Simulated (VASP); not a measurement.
Set up this calculation in VASP 6.6.1, as the native input.

| Quantity | Value |
| --- | --- |
| Task | relaxation of cell and atoms |
| Functional | PBEsol |
| Potentials or basis | VASP PAW PBE potentials, release 64 (Y_sv, Hf_pv) |
| Cutoff | 500 eV |
| k mesh | 5 × 5 × 5 |
| Occupations | fermi-dirac, width 0.1 eV |
| Spin | no spin polarisation |
| Dipole correction | no |
| Further INCAR settings | ALGO = Normal; EDIFF = 1e-07; IBRION = 2; EDIFFG = -0.01; NSW = 60; ISIF = 3 |

The structure of YHf3 lies in POSCAR:

```
YHf3
1.0
    4.6250000000      0.0000000000      0.0000000000
    0.0000000000      4.6250000000      0.0000000000
    0.0000000000      0.0000000000      4.6250000000
Y Hf
1 3
Direct
    0.0000000000      0.0000000000      0.0000000000
    0.0000000000      0.5000000000      0.5000000000
    0.5000000000      0.0000000000      0.5000000000
    0.5000000000      0.5000000000      0.0000000000
```

The input as run:

INCAR

```
PREC = Accurate
ENCUT = 500
EDIFF = 1E-7
ISMEAR = -1
SIGMA = 0.1
LREAL = False
LASPH = True
NELM = 120
ALGO = Normal
ISIF = 3
LWAVE = False
LCHARG = False
GGA = PS
IBRION = 2
NSW = 60
EDIFFG = -0.01
GGA_COMPAT = False
NELMIN = 4
```

KPOINTS

```
regular mesh
0
Gamma
  5 5 5
```

Potentials or basis: VASP PAW PBE potentials, release 64 (Y_sv, Hf_pv).

Command:

```sh
$ cat potpaw_PBE.64/Y_sv/POTCAR potpaw_PBE.64/Hf_pv/POTCAR > POTCAR
$ mpirun -np 1 vasp_std > vasp.out
```

It gave:

```json
{"Relaxed volume": "23.13 Å³/atom", "Relaxed cell": "a = 4.523 Å, b = 4.523 Å, c = 4.523 Å, α = 90.00°, β = 90.00°, γ = 90.00°", "Space group after relaxing (to 0.1 Å)": "Pm-3m (No. 221)", "Energy gained by relaxing": "26.9 meV/atom", "Ionic steps": "3", "Pressure after relaxing": "0.0 GPa", "Band gap on the k mesh": "zero (an odd number of electrons rules out a gap without spin polarisation)"}
```

Caveat: the highest band isn't always empty, so the run may have too few bands; the PAW data sets were made with another functional, which shifts forces and pressure a little; spin-orbit coupling is left out, which moves the levels of the heavy elements.

It took 92 s on 1 thread of Intel(R) Xeon(R) Processor (Emerald Rapids) (shared host), peak memory 0.23 GiB.

Checking the settings:

The output of the VASP run above holds a warning:

```
Your highest band is occupied at some k-points! Unless you are
performing a calculation for an insulator or semiconductor, without
unoccupied bands, you have included TOO FEW BANDS!! Please increase
the parameter NBANDS in file INCAR to ensure that the highest band
is unoccupied at all k-points. It is always recommended to include
a few unoccupied bands to accelerate the convergence of
molecular-dynamics runs (even for insulators or semiconductors),
since the presence of unoccupied bands improves wavefunction
prediction and helps to suppress 'band-crossings'.
```

With 24 bands the highest one wasn't always empty. A run without an empty band can't tell whether further states should be occupied, and if they should, its results are off.

So the calculation was run again with this line in the INCAR, and nothing else changed:

```
NBANDS = 34
```

The warning no longer appears.

|  | first run | second run |
| --- | --- | --- |
| relaxed volume per atom (Å³) | 23.13 | 23.13 |
| relaxed length of the first cell vector (Å) | 4.523 | 4.523 |

Here the values hardly move, which could only be known by checking.

Both runs used VASP 6.6.1, the later one in a build with local bug fixes. The second took 82 s on one core of an Intel Xeon Platinum 8259CL, on a shared host.
